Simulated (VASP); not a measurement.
## GW on CdSe: a test of the settings

Aim: test the GW correction to the gap of CdSe. The starting structure is a cell with measured lattice constants from the literature and the atomic positions of a computed structure of the Materials Project. Cell and atoms stay as given.

Program: VASP 6.6.1. Level of theory: GW on LDA orbitals, with plane waves and PAW data sets made for GW. Results are calculated unless marked as measured.

### 1. The starting structure

The structure is cubic, space group F-43m (No. 216). The conventional cell has a = 6.050 Å, b = 6.050 Å, c = 6.050 Å, α = 90.00°, β = 90.00°, γ = 90.00°. Nearest to Cd lie 4 Se at 2.62 Å. Se has 4 Cd at 2.62 Å nearest. Farther neighbours and most contacts between anions are not listed.

As a file:

```cif
data_structure
_symmetry_space_group_name_H-M 'P 1'
_symmetry_Int_Tables_number 1
_cell_length_a 4.2780
_cell_length_b 4.2780
_cell_length_c 4.2780
_cell_angle_alpha 60.000
_cell_angle_beta 60.000
_cell_angle_gamma 60.000
_cell_volume 55.36
loop_
_atom_site_label
_atom_site_type_symbol
_atom_site_fract_x
_atom_site_fract_y
_atom_site_fract_z
_atom_site_occupancy
Cd1 Cd 0.00000 0.00000 0.00000 1
Se2 Se 0.25000 0.25000 0.25000 1
```

### 2. G0W0 (response cutoff 100 eV, 3×3×3 mesh)

It reads the orbitals and their derivatives (WAVECAR and WAVEDER) of a run with the empty bands, which follows a ground-state run; neither is shown.

INCAR reads:

```
SYSTEM = CdSe
PREC = Accurate
ENCUT = 300
ISMEAR = 0
SIGMA = 0.01
LREAL = .FALSE.
GGA = CA
NBANDS = 128
ALGO = EVGW0
NELMGW = 1
ENCUTGW = 100
NOMEGA = 40
PRECFOCK = Fast
NBANDSGW = 20
LWAVE = .FALSE.
LCHARG = .FALSE.
```

POSCAR reads:

```
CdSe
1.0
    0.0000000000      3.0250000000      3.0250000000
    3.0250000000      0.0000000000      3.0250000000
    3.0250000000      3.0250000000      0.0000000000
Cd Se
1 1
Direct
    0.0000000000      0.0000000000      0.0000000000
    0.2500000000      0.2500000000      0.2500000000
```

KPOINTS reads:

```
Automatic mesh
0
Gamma
3 3 3
0 0 0
```

Potentials, in the order of the species: Cd_GW and Se_GW (LDA family, release 64).

On the command line:

```bash
> mpirun -np 4 vasp_std
```

What it wrote:

```text
[banner, memory and clock lines left out]
running    4 mpi-ranks, on    1 nodes
 distrk:  each k-point on    4 cores,    1 groups
 distr:  one band on    1 cores,    4 groups

 POSCAR found type information on POSCAR CdSe
 POSCAR found :  2 types and       2 ions
|                                                                             |
|           W    W    AA    RRRRR   N    N  II  N    N   GGGG   !!!           |
|           W    W   A  A   R    R  NN   N  II  NN   N  G    G  !!!           |
|           W    W  A    A  R    R  N N  N  II  N N  N  G       !!!           |
|           W WW W  AAAAAA  RRRRR   N  N N  II  N  N N  G  GGG   !            |
|           WW  WW  A    A  R   R   N   NN  II  N   NN  G    G                |
|           W    W  A    A  R    R  N    N  II  N    N   GGGG   !!!           |
|                                                                             |
|     The default for ENCUTGWSOFT is different in this version of VASP.       |
|     please manually set ENCUTGWSOFT =100 in the INCAR file.                 |
|                                                                             |

 LDA part: xc-table for (Slater(with rela. corr.)+CA(PZ))
 , standard interpolation
 found WAVECAR, reading the header
 POSCAR, INCAR and KPOINTS ok, starting setup
 FFT: planning ... GRIDC
 FFT: planning ... GRID_SOFT
 FFT: planning ... GRID
 reading WAVECAR
 the WAVECAR file was read successfully
 initial charge from wavefunction
 available memory per node:    126.11 GB, setting MAXMEM to    129134

 The Fermi energy was updated, please check that it is located mid-gap
 values below the HOMO (VB) or above the LUMO (CB) will cause erroneous energies
 E-fermi :   2.3680

 calculate exact exchange contribution
 the WAVEDER file was read successfully
|                                                                             |
|           W    W    AA    RRRRR   N    N  II  N    N   GGGG   !!!           |
|           W    W   A  A   R    R  NN   N  II  NN   N  G    G  !!!           |
|           W    W  A    A  R    R  N N  N  II  N N  N  G       !!!           |
|           W WW W  AAAAAA  RRRRR   N  N N  II  N  N N  G  GGG   !            |
|           WW  WW  A    A  R   R   N   NN  II  N   NN  G    G                |
|           W    W  A    A  R    R  N    N  II  N    N   GGGG   !!!           |
|                                                                             |
|     Automatic setting of frequency mesh for GW failed. Frequency mesh       |
|     properly not suitable for determining QP energies. Consider             |
|     increasing number of kpoints.                                           |
|                                                                             |

energies w=
    0.000    0.000    0.438    0.000    0.873    0.000    1.302    0.000
    1.725    0.000    2.140    0.000    2.545    0.000    2.941    0.000
    3.328    0.000    3.707    0.000    4.080    0.000    4.448    0.000
    4.813    0.000    5.176    0.000    5.540    0.000    5.908    0.000
    6.281    0.000    6.664    0.000    7.059    0.000    7.470    0.000
    7.901    0.000    8.359    0.000    8.849    0.000    9.379    0.000
    9.958    0.000   10.600    0.000   11.319    0.000   12.138    0.000
   13.084    0.000   14.197    0.000   15.534    0.000   17.176    0.000
   19.250    0.000   21.958    0.000   25.652    0.000   30.986    0.000
   39.345    0.000   54.262    0.000   88.202    0.000  239.351    0.000
 responsefunction array rank=     140
 LDA part: xc-table for (Slater(with rela. corr.)+CA(PZ))
 , standard interpolation

 min. memory requirement per mpi rank     75.5 MB, per node    302.1 MB

 allocating  10 responsefunctions rank=   140
 shmem allocating  40 responsefunctions rank=   140
 response function shared by NCSHMEM nodes    1
 Doing           10  frequencies on each core in blocks of           40
NQ=   1    0.0000    0.0000    0.0000,
|.........|.........|.........|.........|.........|.........|.........|.........
 performed         78000 updates of chi_q(r,r)
 total number of BLAS operations         11.76 Gflops
NQ=   2    0.3333    0.0000    0.0000,
|.........|.........|.........|.........|.........|.........|.........|.........
 performed        222000 updates of chi_q(r,r)
 total number of BLAS operations         33.83 Gflops
NQ=   3    0.3333    0.3333    0.0000,
|.........|.........|.........|.........|.........|.........|.........|.........
 performed        371000 updates of chi_q(r,r)
 total number of BLAS operations         53.80 Gflops
NQ=   4   -0.3333    0.3333    0.0000,
|.........|.........|.........|.........|.........|.........|.........|.........
 performed        556000 updates of chi_q(r,r)
 total number of BLAS operations         75.93 Gflops
 resolving degeneracies of screened two electron integrals

 calculate QP shifts <psi_nk| G(iteration)W_0 |psi_nk>: iteration 1
 entering main loop
```

The job ended after 9.8 s (4 MPI ranks of Intel Xeon Platinum 8259CL at 2.50GHz (Skylake/Cascade Lake), shared host; peak memory 0.53 GiB; 35 s of CPU time).

Lines that name or quote the potential files are left out of all logs, and their timing lines are given in words.

OUTCAR, selected parts (step 2):

```text
ion  position               nearest neighbor table
   1  0.000  0.000  0.000-   2 2.62   2 2.62   2 2.62   2 2.62
   2  0.250  0.250  0.250-   1 2.62   1 2.62   1 2.62   1 2.62

  LATTYP: Found a face centered cubic cell.
 ALAT       =     6.0500000000

 Subroutine GETGRP returns: Found 24 space group operations
 (whereof 24 operations were pure point group operations)

The static configuration has the point symmetry T_d .

 Found      4 irreducible k-points:

   k-points           NKPTS =      4   k-points in BZ     NKDIM =     27   number of bands    NBANDS=    128

   dimension x,y,z NGX =    24 NGY =   24 NGZ =   24
   dimension x,y,z NGXF=    48 NGYF=   48 NGZF=   48

   ENCUT  =  300.0 eV  22.05 Ry    4.70 a.u.   6.04  6.04  6.04*2*pi/ulx,y,z

   NELECT =      18.0000    total number of electrons

  energy-cutoff  :      300.00
  volume of cell :       55.36
      direct lattice vectors                 reciprocal lattice vectors
     0.000000000  3.025000000  3.025000000    -0.165289256  0.165289256  0.165289256
     3.025000000  0.000000000  3.025000000     0.165289256 -0.165289256  0.165289256
     3.025000000  3.025000000  0.000000000     0.165289256  0.165289256 -0.165289256

 k-points in reciprocal lattice and weights: Automatic mesh
   0.00000000  0.00000000  0.00000000       0.037
   0.33333333  0.00000000  0.00000000       0.296
   0.33333333  0.33333333  0.00000000       0.222
  -0.33333333  0.33333333  0.00000000       0.444

 E-fermi :   2.3680

 QP shifts <psi_nk| G(iteration)W_0 |psi_nk>: iteration 1
 for sc-GW calculations column KS-energies equals QP-energies in previous step
 and V_xc(KS)=  KS-energies - (<T + V_ion + V_H > + <T+V_H+V_ion>^1  + <V_x>^1)
 k-point   1 :       0.0000    0.0000    0.0000
  band No.  KS-energies  QP-energies   sigma(KS)   V_xc(KS)     V^pw_x(r,r')   Z            occupation Imag(sigma)
    ...
      6      -5.4886      -7.0382     -17.7334     -15.5271     -23.1102       0.7024       2.0000       0.4330
      7       2.2105       1.8505     -13.4005     -12.9222     -15.5025       0.7527       2.0000       0.2063
      8       2.2105       1.8505     -13.4005     -12.9222     -15.5025       0.7527       2.0000       0.2063
      9       2.2105       1.8505     -13.4005     -12.9222     -15.5025       0.7527       2.0000       0.2063
     10       2.5254       3.0029      -9.5563     -10.1727      -5.5886       0.7745       0.0000      -0.0836
     11       7.9247       8.3475      -9.1434      -9.6962      -4.6445       0.7646       0.0000      -0.1526
     12       7.9247       8.3475      -9.1434      -9.6962      -4.6445       0.7646       0.0000      -0.1526
     13       7.9247       8.3475      -9.1434      -9.6962      -4.6445       0.7646       0.0000      -0.1526
    ...

 k-point   2 :       0.3333    0.0000    0.0000
  band No.  KS-energies  QP-energies   sigma(KS)   V_xc(KS)     V^pw_x(r,r')   Z            occupation Imag(sigma)
    ...
      6      -5.4782      -6.9937     -17.5693     -15.4171     -22.9515       0.7042       2.0000       0.4524
      7      -1.4973      -1.9631     -11.9132     -11.2730     -14.5429       0.7276       2.0000       0.3062
      8       1.5921       1.2035     -13.0012     -12.4806     -15.1670       0.7464       2.0000       0.2123
      9       1.5921       1.2035     -13.0012     -12.4806     -15.1670       0.7464       2.0000       0.2123
     10       4.3713       4.8345      -9.5888     -10.1886      -5.4528       0.7722       0.0000      -0.1036
     11       8.5162       8.9172      -9.1007      -9.6273      -4.5345       0.7615       0.0000      -0.1690
     12       8.5162       8.9172      -9.1007      -9.6273      -4.5345       0.7615       0.0000      -0.1690
     13       8.5619       8.9729      -9.3439      -9.8901      -4.7389       0.7526       0.0000      -0.2025
    ...

 k-point   3 :       0.3333    0.3333    0.0000
  band No.  KS-energies  QP-energies   sigma(KS)   V_xc(KS)     V^pw_x(r,r')   Z            occupation Imag(sigma)
    ...
      6      -5.3863      -6.8461     -17.3563     -15.2872     -22.7145       0.7055       2.0000       0.4679
      7      -1.2702      -1.7229     -12.4218     -11.8013     -14.9830       0.7296       2.0000       0.2955
      8       0.6604       0.2323     -12.3827     -11.8022     -14.6820       0.7375       2.0000       0.2249
      9       0.6604       0.2323     -12.3827     -11.8022     -14.6820       0.7375       2.0000       0.2249
     10       5.4023       5.6794      -8.3258      -8.6826      -4.3159       0.7766       0.0000      -0.1287
     11       5.9022       6.3420     -10.0262     -10.6034      -5.7442       0.7621       0.0000      -0.1165
     12       9.9758      10.3016      -8.6341      -9.0633      -3.9560       0.7591       0.0000      -0.2396
     13      10.6963      11.1978      -9.6560     -10.3293      -4.5641       0.7448       0.0000      -0.2780
    ...

 k-point   4 :      -0.3333    0.3333    0.0000
  band No.  KS-energies  QP-energies   sigma(KS)   V_xc(KS)     V^pw_x(r,r')   Z            occupation Imag(sigma)
    ...
      6      -5.0310      -6.4667     -17.6045     -15.5786     -22.9656       0.7086       2.0000       0.4725
      7      -1.9819      -2.4260     -11.8148     -11.1995     -14.5317       0.7216       2.0000       0.3341
      8      -0.5158      -0.9970     -11.5933     -10.9384     -14.0219       0.7346       2.0000       0.2565
      9       0.8431       0.4228     -12.5220     -11.9539     -14.7934       0.7398       2.0000       0.2210
     10       5.8527       6.2398      -9.2129      -9.7169      -4.9827       0.7682       0.0000      -0.1246
     11       7.6394       8.0905      -9.8709     -10.4712      -5.3855       0.7514       0.0000      -0.1667
     12       9.6377      10.0469      -9.2046      -9.7468      -4.5366       0.7547       0.0000      -0.2255
     13      10.0480      10.4990      -9.3211      -9.9203      -4.4078       0.7528       0.0000      -0.2378
    ...
```

G0W0 (response cutoff 100 eV, 3×3×3 mesh): the quasiparticle gap on this mesh is 1.152 eV, +0.838 eV from the LDA gap on the same points, with 128 bands.

### 3. G0W0 (response cutoff 160 eV, 3×3×3 mesh)

It reads the orbitals and their derivatives (WAVECAR and WAVEDER) of a run with the empty bands, which follows a ground-state run; neither is shown.

INCAR: that of step 2 with these lines changed.

```diff
@@ -7,6 +7,6 @@
 GGA = CA
-NBANDS = 128
+NBANDS = 256
 ALGO = EVGW0
 NELMGW = 1
-ENCUTGW = 100
+ENCUTGW = 160
 NOMEGA = 40
```

POSCAR is that of step 2.

KPOINTS is that of step 2.

On the command line:

```bash
> mpirun -np 4 vasp_std
```

What it wrote:

```text
[banner, memory and clock lines left out]
running    4 mpi-ranks, on    1 nodes
[...]
|                                                                             |
|           W    W    AA    RRRRR   N    N  II  N    N   GGGG   !!!           |
|           W    W   A  A   R    R  NN   N  II  NN   N  G    G  !!!           |
|           W    W  A    A  R    R  N N  N  II  N N  N  G       !!!           |
|           W WW W  AAAAAA  RRRRR   N  N N  II  N  N N  G  GGG   !            |
|           WW  WW  A    A  R   R   N   NN  II  N   NN  G    G                |
|           W    W  A    A  R    R  N    N  II  N    N   GGGG   !!!           |
|                                                                             |
|     The default for ENCUTGWSOFT is different in this version of VASP.       |
|     please manually set ENCUTGWSOFT =160 in the INCAR file.                 |
|                                                                             |

 LDA part: xc-table for (Slater(with rela. corr.)+CA(PZ))
[...]
min. memory requirement per mpi rank    127.5 MB, per node    510.0 MB

 allocating  10 responsefunctions rank=   260
 shmem allocating  40 responsefunctions rank=   260
 response function shared by NCSHMEM nodes    1
 Doing           10  frequencies on each core in blocks of           40
NQ=   1    0.0000    0.0000    0.0000,
|.........|.........|.........|.........|.........|.........|.........|.........
 performed        161000 updates of chi_q(r,r)
 total number of BLAS operations         86.40 Gflops
NQ=   2    0.3333    0.0000    0.0000,
|.........|.........|.........|.........|.........|.........|.........|.........
 performed        455000 updates of chi_q(r,r)
 total number of BLAS operations        240.61 Gflops
NQ=   3    0.3333    0.3333    0.0000,
|.........|.........|.........|.........|.........|.........|.........|.........
 performed        759000 updates of chi_q(r,r)
 total number of BLAS operations        387.96 Gflops
NQ=   4   -0.3333    0.3333    0.0000,
|.........|.........|.........|.........|.........|.........|.........|.........
 performed       1135000 updates of chi_q(r,r)
 total number of BLAS operations        585.11 Gflops
 resolving degeneracies of screened two electron integrals

 calculate QP shifts <psi_nk| G(iteration)W_0 |psi_nk>: iteration 1
 entering main loop
[key lines of the parts left out:]
E-fermi :   2.3680
```

Elapsed: 20 s, on 4 MPI ranks; peak memory 0.76 GiB.

From OUTCAR (step 3):

```text
 QP shifts <psi_nk| G(iteration)W_0 |psi_nk>: iteration 1
 for sc-GW calculations column KS-energies equals QP-energies in previous step
 and V_xc(KS)=  KS-energies - (<T + V_ion + V_H > + <T+V_H+V_ion>^1  + <V_x>^1)
 k-point   1 :       0.0000    0.0000    0.0000
  band No.  KS-energies  QP-energies   sigma(KS)   V_xc(KS)     V^pw_x(r,r')   Z            occupation Imag(sigma)
    ...
      6      -5.4886      -7.4159     -18.2712     -15.5271     -23.1102       0.7023       2.0000      -0.0699
      7       2.2105       1.6419     -13.6884     -12.9222     -15.5025       0.7421       2.0000      -0.1382
      8       2.2105       1.6419     -13.6884     -12.9222     -15.5025       0.7421       2.0000      -0.1382
      9       2.2105       1.6419     -13.6884     -12.9222     -15.5025       0.7421       2.0000      -0.1382
     10       2.5254       2.7742      -9.8491     -10.1727      -5.5886       0.7686       0.0000      -0.3974
     11       7.9247       8.1828      -9.3548      -9.6962      -4.6445       0.7556       0.0000      -0.3126
     12       7.9247       8.1828      -9.3548      -9.6962      -4.6445       0.7556       0.0000      -0.3126
     13       7.9247       8.1828      -9.3548      -9.6962      -4.6445       0.7556       0.0000      -0.3126
    ...

[... 1 part as in an earlier step ...]

[... 2 further parts left out ...]
[key lines of the parts left out:]
E-fermi :   2.3680
```

G0W0 (response cutoff 160 eV, 3×3×3 mesh): the quasiparticle gap on this mesh is 1.132 eV, +0.817 eV from the LDA gap on the same points, with 256 bands.

### A fault in the set-up: too few frequencies

One thing was left open. The log of the run of step 2 says:

```text
 -----------------------------------------------------------------------------
|                                                                             |
|           W    W    AA    RRRRR   N    N  II  N    N   GGGG   !!!           |
|           W    W   A  A   R    R  NN   N  II  NN   N  G    G  !!!           |
|           W    W  A    A  R    R  N N  N  II  N N  N  G       !!!           |
|           W WW W  AAAAAA  RRRRR   N  N N  II  N  N N  G  GGG   !            |
|           WW  WW  A    A  R   R   N   NN  II  N   NN  G    G                |
|           W    W  A    A  R    R  N    N  II  N    N   GGGG   !!!           |
|                                                                             |
|     Automatic setting of frequency mesh for GW failed. Frequency mesh       |
|     properly not suitable for determining QP energies. Consider             |
|     increasing number of kpoints.                                           |
|                                                                             |
 -----------------------------------------------------------------------------
```

With NOMEGA = 40 and the range left to VASP, the grid reaches 239 eV, and near 10 eV its points lie 0.64 eV apart. Its first step, 0.44 eV, is too large beside a starting gap of 0.31 eV. The warning suggests more k points, but the grid itself can be refined on the same mesh. A coarse grid also brings a wide broadening, because the default CSHIFT goes as OMEGAMAX/NOMEGA, and that shifts the quasiparticle levels.

The cure is more frequencies, with the end of the grid's dense part (OMEGAMAX) set by hand. CSHIFT is fixed as well, or the broadening would change with every grid. After a fresh ground state and empty bands, the GW step runs with these changes:

```diff
-NOMEGA = 40
+NOMEGA = 384
+MAXMEM = 1400
+OMEGAMAX = 30
+CSHIFT = 0.2
```

MAXMEM only caps each rank's memory. Started by `mpirun -np 4 vasp_std`, it gives these band edges in OUTCAR:

```text
 k-point   1 :       0.0000    0.0000    0.0000
  band No.  KS-energies  QP-energies   sigma(KS)   V_xc(KS)     V^pw_x(r,r')   Z            occupation Imag(sigma)
    ...
      9       2.2105       1.9268     -13.3059     -12.9222     -15.5025       0.7393       2.0000       0.0437
     10       2.5254       3.0038      -9.5445     -10.1727      -5.5886       0.7615       0.0000      -0.0474
```

The series that tests it:

| run | NOMEGA | OMEGAMAX (eV) | CSHIFT (eV) | spacing near 10 eV (eV) | grid warning | gap (eV) | wall time |
| --- | --- | --- | --- | --- | --- | --- | --- |
| first run | 40 | default | default | 0.64 | yes | 1.152 | 9.8 s |
| the same again | 40 | default | default | 0.64 | yes | 1.152 | 15 s |
| test | 192 | 30 | 0.4 | 0.12 | yes | 1.108 | 18 s |
| test | 192 | 30 | 0.2 | 0.12 | yes | 1.082 | 20 s |
| rerun | 384 | 30 | 0.2 | 0.12 | no | 1.077 | 24 s |
| test | 384 | 30 | 0.1 | 0.12 | no | 1.078 | 21 s |

Doubling the grid from 192 to 384 points moves the gap by 5 meV, and the warning is gone. By the logs the larger grid is no finer near 10 eV, so it doesn't test the spacing there. Halving the broadening from 0.4 to 0.2 eV moves it by 26 meV, and halving it again by 1 meV. Apart from that spacing, the frequency integration is now good to about 0.02 eV. The first run was on 4 MPI ranks of Intel Xeon Platinum 8259CL at 2.50GHz (Skylake/Cascade Lake), shared host. The new runs used another build of VASP 6.6.1, on 4 MPI ranks of AMD EPYC (Zen 3) in a virtual machine, shared host.

Each of these GW runs was repeated in this way:

| run | first gap (eV) | rerun (eV) | change (eV) | NOMEGA | last doubling (eV) | wall time, on various hosts |
| --- | --- | --- | --- | --- | --- | --- |
| G0W0 on LDA, 128 bands, ENCUTGW 100 eV (step 2) | 1.152 | 1.077 | -0.075 | 40 → 384 | -0.005 | 9.8 s (4 ranks) → 24 s (4 ranks) |
| G0W0 on LDA, 256 bands, ENCUTGW 160 eV (step 3) | 1.132 | 1.120 | -0.012 | 40 → 384 | +0.001 | 20 s (4 ranks) → 50 s (4 ranks) |

The coarse grids put every gap too high, by 0.01 to 0.08 eV. The reruns' values replace them. The error isn't the same in every run: differences between these gaps change by up to 0.06 eV, so comparisons between the runs should be read from the reruns too. Anything else that rests on VASP's first quasiparticle levels still carries the first grid's error. The reruns keep the bands, response cutoff and k mesh of the first, so they say nothing about convergence in those.

(Continued in part 2 of 3.)

[Lines on the potential files, build, host, timing and source positions are cut from VASP's logs without a mark.]

[Logs are printed without paths, hosts, clocks, repeated set-up lines and the standing remarks that a program may print on its own settings, such as how far it seeks lower states.]

[Hosts, paths, dates, database ids (printed as entryN), source tags and the programs' standing remarks are cut or masked in the printed files.]
